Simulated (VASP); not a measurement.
# Al5C (F-43m) in VASP: a series of runs, part 2 of 2

VASP 6.6.1. Earlier steps stand in the parts before.

## 4. Single point, PBE (species swapped into the HoCu5 type (F-43m, No. 216))

Input file INCAR:

```
SYSTEM = Al5C
PREC = Accurate ; ENCUT = 520
EDIFF = 1E-7 ; ISMEAR = 0
SIGMA = 0.1 ; LREAL = .False.
LASPH = .True. ; NELM = 100
ALGO = Normal ; ISIF = 2
LWAVE = .False. ; LCHARG = .True.
GGA = PE ; LELF = .True.
LVHAR = .True. ; NBANDS = 18
```

Input file KPOINTS:

```
regular mesh
0
Gamma
  4 4 4
  0 0 0
```

Input file POSCAR:

```
Al5C
1.0
    0.0000000000      3.6368341936      3.6368341936
    3.6368341936      0.0000000000      3.6368341936
    3.6368341936      3.6368341936      0.0000000000
Al C
5 1
Direct
    0.2500000000      0.2500000000      0.2500000000
    0.1261023605      0.6246325465      0.6246325465
    0.6246325465      0.6246325465      0.6246325465
    0.6246325465      0.1261023605      0.6246325465
    0.6246325465      0.6246325465      0.1261023605
    0.0000000000      0.0000000000      0.0000000000
```

Potentials or basis: VASP PAW PBE potentials, release 64 (Al, C).

On the command line:

```console
$ cat potpaw_PBE.64/Al/POTCAR potpaw_PBE.64/C/POTCAR > POTCAR
$ mpirun -np 1 vasp_std > vasp.out
```

OUTCAR:

```text
SYSTEM = Al5C
   PREC = Accurate
   ENCUT = 520
   EDIFF = 1E-7
   ISMEAR = 0
   LREAL = .False.
   LASPH = .True.
   NELM = 100
   ISIF = 2
   GGA = PE

 ion  position               nearest neighbor table
   1  0.250  0.250  0.250-   2 3.01   5 3.01   4 3.01   5 3.01   2 3.01   4 3.01   3 3.01   3 3.01
                             3 3.01   2 3.01   4 3.01   5 3.01
   2  0.126  0.625  0.625-   3 2.56   4 2.56   5 2.56   4 2.58   5 2.58   3 2.58   1 3.01   1 3.01
                             1 3.01
   3  0.625  0.625  0.625-   2 2.56   4 2.56   5 2.56   2 2.58   4 2.58   5 2.58   1 3.01   1 3.01
                             1 3.01
   4  0.625  0.126  0.625-   2 2.56   3 2.56   5 2.56   2 2.58   5 2.58   3 2.58   1 3.01   1 3.01
                             1 3.01
   5  0.625  0.625  0.126-   2 2.56   3 2.56   4 2.56   4 2.58   2 2.58   3 2.58   1 3.01   1 3.01
                             1 3.01
   6  0.000  0.000  0.000-

  LATTYP: Found a face centered cubic cell.
 ALAT       =     7.2736683872

  Lattice vectors:

 A1 = (   0.0000000000,   3.6368341936,   3.6368341936)
 A2 = (   3.6368341936,   0.0000000000,   3.6368341936)
 A3 = (   3.6368341936,   3.6368341936,   0.0000000000)

Analysis of symmetry for initial positions (statically):
=====================================================================
 Subroutine PRICEL returns:
 Original cell was already a primitive cell.

 Routine SETGRP: Setting up the symmetry group for a
 face centered cubic supercell.

 Subroutine GETGRP returns: Found 24 space group operations
 (whereof 24 operations were pure point group operations)
 out of a pool of 48 trial point group operations.

The static configuration has the point symmetry T_d .

Analysis of symmetry for dynamics (positions and initial velocities):
=====================================================================
 Subroutine PRICEL returns:
 Original cell was already a primitive cell.

 Routine SETGRP: Setting up the symmetry group for a
 face centered cubic supercell.

 Subroutine GETGRP returns: Found 24 space group operations
 (whereof 24 operations were pure point group operations)
 out of a pool of 48 trial point group operations.

The dynamic configuration has the point symmetry T_d .

 Subroutine INISYM returns: Found 24 space group operations
 (whereof 24 operations are pure point group operations),
 and found     1 'primitive' translations

----------------------------------------------------------------------------------------

                                     Primitive cell

  volume of cell :      96.2056

  direct lattice vectors                    reciprocal lattice vectors
     0.000000000  3.636834194  3.636834194    -0.137482209  0.137482209  0.137482209
     3.636834194  0.000000000  3.636834194     0.137482209 -0.137482209  0.137482209
     3.636834194  3.636834194  0.000000000     0.137482209  0.137482209 -0.137482209

  length of vectors
     5.143260241  5.143260241  5.143260241     0.238126172  0.238126172  0.238126172

  position of ions in fractional coordinates (direct lattice)
[... 41 lines left out ...]

 Following reciprocal coordinates:
            Coordinates               Weight
  0.000000  0.000000  0.000000      1.000000
  0.250000  0.000000  0.000000      8.000000
  0.500000  0.000000  0.000000      4.000000
  0.250000  0.250000  0.000000      6.000000
  0.500000  0.250000  0.000000     24.000000
 -0.250000  0.250000  0.000000     12.000000
  0.500000  0.500000  0.000000      3.000000
 -0.250000  0.500000  0.250000      6.000000
   k-points           NKPTS =      8   k-points in BZ     NKDIM =      8   number of bands    NBANDS=     18
   number of dos      NEDOS =    301   number of ions     NIONS =      6
   total plane-waves  NPLWV =  64000
   dimension x,y,z NGX =    40 NGY =   40 NGZ =   40
   dimension x,y,z NGXF=    80 NGYF=   80 NGZF=   80
   ions per type =               5   1
   NGX,Y,Z   is equivalent  to a cutoff of  12.93, 12.93, 12.93 a.u.
   NGXF,Y,Z  is equivalent  to a cutoff of  25.86, 25.86, 25.86 a.u.
 SYSTEM =  Al5C
   PREC   = accura    normal or accurate (medium, high low for compatibility)
   ISTART =      0    job   : 0-new  1-cont  2-samecut
   ICHARG =      2    charge: 1-file 2-atom 10-const
   ISPIN  =      1    spin polarized calculation?
   LNONCOLLINEAR =      F non collinear calculations
   LSORBIT =      F    spin-orbit coupling
   LASPH  =      T    aspherical Exc in radial PAW
   ENCUT  =  520.0 eV  38.22 Ry    6.18 a.u.   9.56  9.56  9.56*2*pi/ulx,y,z
   NELM   =    100;   NELMIN=  2; NELMDL= -5     # of ELM steps
   EDIFF  = 0.1E-06   stopping-criterion for ELM
   LREAL  =      F    real-space projection
   EDIFFG = 0.1E-05   stopping-criterion for IOM
   NSW    =      0    number of steps for IOM
   IBRION =     -1    ionic relax: 0-MD 1-quasi-New 2-CG
   NFREE  =      0    steps in history (QN), initial steepest desc. (CG)
   ISIF   =      2    stress and relaxation
   ISYM   =      2    0-nonsym 1-usesym 2-fastsym
   POTIM  = 0.5000    time-step for ionic-motion
   TEBEG  =    0.0;   TEEND  =   0.0 temperature during run
   PSTRESS=    0.0 pullay stress
   NELECT =      19.0000    total number of electrons
   NUPDOWN=      -1.0000    fix difference up-down
   EMIN   =  10.00;   EMAX   =-10.00  energy-range for DOS
   EFERMI =   0.00;   METHOD = LEGACY
   ISMEAR =     0;   SIGMA  =   0.10  broadening in eV -4-tet -1-fermi 0-gaus
   EFERMI_NEDOS =   21; number of points for ismear=-14 and -15
   IALGO  =     38    algorithm
   IMIX   =      4    mixing-type and parameters
     AMIX     =   0.40;   BMIX     =  1.00
     AMIX_MAG =   1.60;   BMIX_MAG =  1.00
  volume/ion in A,a.u.               =      16.03       108.20
  Fermi-wavevector in a.u.,A,eV,Ry     =   0.953365  1.801599 12.366401  0.908905
  Thomas-Fermi vector in A             =   2.082013
   LORBIT       =      0    0 simple, 1 ext, 2 COOP (PROOUT), +10 PAW based schemes
   GGA     = PE    functional components
   LHFCALC =     F    Hartree Fock is set to
   AEXX    =    0.0000 exact exchange contribution
   IVDW    =     0    specifies the selected vdW correction
   LEPSILON=     F    determine dielectric tensor
   LRPA    =     F    only Hartree local field effects (RPA)
 non-spin polarized calculation
 Gauss-broadening in eV      SIGMA  =   0.10
  energy-cutoff  :      520.00
  volume of cell :       96.21
 maximum number of plane-waves:      2637
 NGX is ok and might be reduce to    40
   NGX = 19   NGY = 19   NGZ = 19

 number of electron      19.0000000 magnetization

 Free energy of the ion-electron system (eV)
  ---------------------------------------------------
  ext. energy  EPLUGINS =         0.00000000
  ---------------------------------------------------
  free energy    TOTEN  =       -21.62210072 eV

  energy without entropy =      -21.60668951  energy(sigma->0) =      -21.61439511

 E-fermi :   7.1701     XC(G=0): -10.0999

 val. band max:        6.7755903091   @ k =  -0.2500   0.2500   0.0000
 cond. band min:       7.1830649432   @ k =   0.0000   0.0000   0.0000
 fundamental gap:      0.4074746341
 Fermi energy:         7.1701066915

 k-point     1 :       0.0000    0.0000    0.0000
  band No.  band energies     occupation
      1      -4.5606      2.00000
      2      -0.3813      2.00000
      3       2.4508      2.00000
      4       3.8233      2.00000
      5       3.8233      2.00000
      6       3.8233      2.00000
[... 145 lines left out ...]
      5       3.1968      2.00000
      6       4.0588      2.00000
[... 10 lines left out ...]
     17      11.2572      0.00000
     18      13.0711      0.00000

------------------------ aborting loop because EDIFF is reached ----------------------------------------

  FORCE on cell =-STRESS in cart. coord.  units (eV):
  Direction    XX          YY          ZZ          XY          YZ          ZX
  --------------------------------------------------------------------------------------
  -------------------------------------------------------------------------------------
  Total        0.1731729      0.1731729      0.1731729      0.0000000     -0.0000000      0.0000000
  in kB        2.8839652      2.8839652      2.8839652      0.0000000     -0.0000000      0.0000000
  external PRESSURE =       2.8839652 kB  Pullay stress =       0.0000000 kB

 VOLUME and BASIS-vectors are now :
 -----------------------------------------------------------------------------
  energy-cutoff  :      520.00
  volume of cell :       96.21
      direct lattice vectors                 reciprocal lattice vectors
     0.000000000  3.636834194  3.636834194    -0.137482209  0.137482209  0.137482209
     3.636834194  0.000000000  3.636834194     0.137482209 -0.137482209  0.137482209
     3.636834194  3.636834194  0.000000000     0.137482209  0.137482209 -0.137482209

 POSITION                                       TOTAL-FORCE (eV/Angst)
 -----------------------------------------------------------------------------------
      1.81842      1.81842      1.81842        -0.000000     -0.000000     -0.000000
      4.54337      2.73030      2.73030        -0.001682      0.001682      0.001682
      4.54337      4.54337      4.54337        -0.001682     -0.001682     -0.001682
      2.73030      4.54337      2.73030         0.001682     -0.001682      0.001682
      2.73030      2.73030      4.54337         0.001682      0.001682     -0.001682
      0.00000      0.00000      0.00000        -0.000000     -0.000000     -0.000000
 -----------------------------------------------------------------------------------
    total drift:                               -0.000000     -0.000000     -0.000000

  FREE ENERGIE OF THE ION-ELECTRON SYSTEM (eV)
  ---------------------------------------------------
  free  energy   TOTEN  =       -21.6221007216 eV

  energy  without entropy=      -21.6066895059  energy(sigma->0) =      -21.61439511
```

Run time: 45 s. Hardware: 1 thread of AMD EPYC, shared host; peak memory 0.19 GiB.

What came out:

```yaml
Free_energy: -21.6221 eV
Pressure: 0.3 GPa
Band_gap_on_the_k_mesh: none (metal or under the smearing width)
```

Forces on the atoms (eV/Å):
```
Al   0.000  0.000  0.000
Al  -0.002  0.002  0.002
Al  -0.002 -0.002 -0.002
Al   0.002 -0.002  0.002
Al   0.002  0.002 -0.002
C    0.000  0.000  0.000
```

Caveat: the k mesh is coarse (spacing up to 0.37 Å⁻¹), so the values aren't converged.

## 5. Relaxation of cell and atoms, PBE (species swapped into the HoCu5 type (F-43m, No. 216))

Input file INCAR:

```
SYSTEM = Al5C
  PREC = Accurate
  ENCUT = 600
  EDIFF = 1E-6
  ISMEAR = 0
  SIGMA = 0.1
  LREAL = .False.
  LASPH = .True.
  NELM = 60
  ALGO = Normal
  ISIF = 3
  LWAVE = .False.
  LCHARG = .False.
  GGA = PE
  IBRION = 2
  NSW = 90
  EDIFFG = -0.04
```

KPOINTS is that of step 4.

Input file POSCAR:

```
Al5C
1.0
    0.0000000000      3.5383577900      3.5383577900
    3.5383577900      0.0000000000      3.5383577900
    3.5383577900      3.5383577900      0.0000000000
Al C
5 1
Direct
    0.2500000000      0.2500000000      0.2500000000
    0.1250000000      0.6250000000      0.6250000000
    0.6250000000      0.6250000000      0.6250000000
    0.6250000000      0.1250000000      0.6250000000
    0.6250000000      0.6250000000      0.1250000000
    0.0000000000      0.0000000000      0.0000000000
```

On the command line:

```console
$ cat potpaw_PBE.64/Al/POTCAR potpaw_PBE.64/C/POTCAR > POTCAR
$ mpirun -np 1 vasp_std > vasp.out
```

It took 1.8 min on 1 thread of AMD EPYC, shared host; peak memory 0.19 GiB.

It converged, with:

- Free energy: -21.6203 eV
- Relaxed volume: 16.13 Å³/atom
- Relaxed cell: a = 5.154 Å, b = 5.154 Å, c = 5.154 Å, α = 60.00°, β = 60.00°, γ = 60.00°
- Space group after relaxing (to 0.05 Å): F-43m (No. 216)
- Energy gained by relaxing: 30.0 meV/atom
- Ionic steps: 5
- Pressure after relaxing: -0.1 GPa

Step by step:
| step | energy change (eV) | largest force (eV/Å) | pressure (GPa) | volume (Å³) |
| --- | --- | --- | --- | --- |
| 1 | 0.0000 | 0.1655 | 7.75 | 88.60 |
| 2 | -0.1750 | 0.0968 | -1.02 | 98.08 |
| 3 | -0.1800 | 0.0646 | 0.06 | 96.57 |
| 4 | -0.1800 | 0.0682 | -0.07 | 96.73 |
| 5 | -0.1802 | 0.0235 | -0.11 | 96.80 |

Final structure:
```
Al C
1.0
     0.00000    3.64432    3.64432
     3.64432    0.00000    3.64432
     3.64432    3.64432    0.00000
Al C
5 1
Direct
  0.25000 0.25000 0.25000
  0.12596 0.62468 0.62468
  0.62468 0.62468 0.62468
  0.62468 0.12596 0.62468
  0.62468 0.62468 0.12596
  0.00000 0.00000 0.00000
```

Levels at points of the mesh, in eV from the Fermi level:
| k point | band 6 | band 7 | band 8 | band 9 | band 10 | band 11 | band 12 | band 13 |
| --- | --- | --- | --- | --- | --- | --- | --- | --- |
| (0.00, 0.00, 0.00) | -3.33 | -2.48 | -2.48 | -2.48 | -2.03 | -0.85 | -0.85 | -0.85 |
| (0.50, 0.00, 0.00) | -3.65 | -3.52 | -3.52 | -0.65 | 0.37 | 0.73 | 0.73 | 1.92 |
| (0.50, 0.50, 0.00) | -5.50 | -1.10 | 0.16 | 0.28 | 0.28 | 2.11 | 2.21 | 2.32 |

Caveat: the k mesh is coarse (spacing up to 0.38 Å⁻¹), so the values aren't converged; the bands computed are all filled at some k points, so no gap is given.

## 6. The runs side by side

```csv
task,cell,k mesh,cutoff (eV),mesh quality,gap on the mesh (eV),pressure (GPa),relaxed volume (Å³/atom)
single point,"species swapped into the HoCu5 type (F-43m, No. 216)",10 × 10 × 10,520,not flagged,none,0.0,-
relaxation of cell and atoms,"relaxed from: species swapped into the HoCu5 type (F-43m, No. 216)",10 × 10 × 10,600,not flagged,-,0.0,16.33
single point,"species swapped into the HoCu5 type (F-43m, No. 216)",4 × 4 × 4,520,coarse,none,0.3,-
relaxation of cell and atoms,"relaxed from: species swapped into the HoCu5 type (F-43m, No. 216)",4 × 4 × 4,600,coarse,-,-0.1,16.13
```

Alike in all rows: level PBE; potentials or basis VASP PAW PBE potentials, release 64 (Al, C); no spin polarisation; smearing gaussian 0.1 eV.

Caveats: some runs use coarse meshes; the bands computed are all filled at some k points, so no gap is given (some runs).

Total energies depend on the potentials used, so only differences within one code and one set of settings carry meaning.

The «fundamental gap» in VASP's log is the distance between the sampled levels on either side of the Fermi energy, which even a metal has on a finite mesh.

A closer look at the VASP input:

The output of some of the VASP runs behind these results holds a warning:

```
Your highest band is occupied at some k-points! Unless you are
performing a calculation for an insulator or semiconductor, without
unoccupied bands, you have included TOO FEW BANDS!! Please increase
the parameter NBANDS in file INCAR to ensure that the highest band
is unoccupied at all k-points. It is always recommended to include
a few unoccupied bands to accelerate the convergence of
molecular-dynamics runs (even for insulators or semiconductors),
since the presence of unoccupied bands improves wavefunction
prediction and helps to suppress 'band-crossings'.
```

With so few bands the highest one wasn't always empty. A run without an empty band can't tell whether further states should be occupied, and if they should, its results are off.

Each run in the table below was done again with the change shown and all else as before. The warning no longer appears. No other runs are compared here.

| run | change | quantity | first run | second run |
| --- | --- | --- | --- | --- |
| step 5: Al5C, PBE, 4×4×4 mesh | NBANDS default → 19 | energy per atom, σ → 0 (eV) | -3.6021 | -3.6023 |
| Al5C, PBE, 10×10×10 mesh; its input isn't in this part, but step 6 uses its results | NBANDS default → 19 | relaxed volume per atom (Å³) | 16.33 | 16.34 |

The values in the table hardly move, which could only be known by checking.

All runs used VASP 6.6.1, the later ones in a build with local bug fixes. The second runs took 54 s to 203 s each on one core of an Intel Xeon, on a shared host.
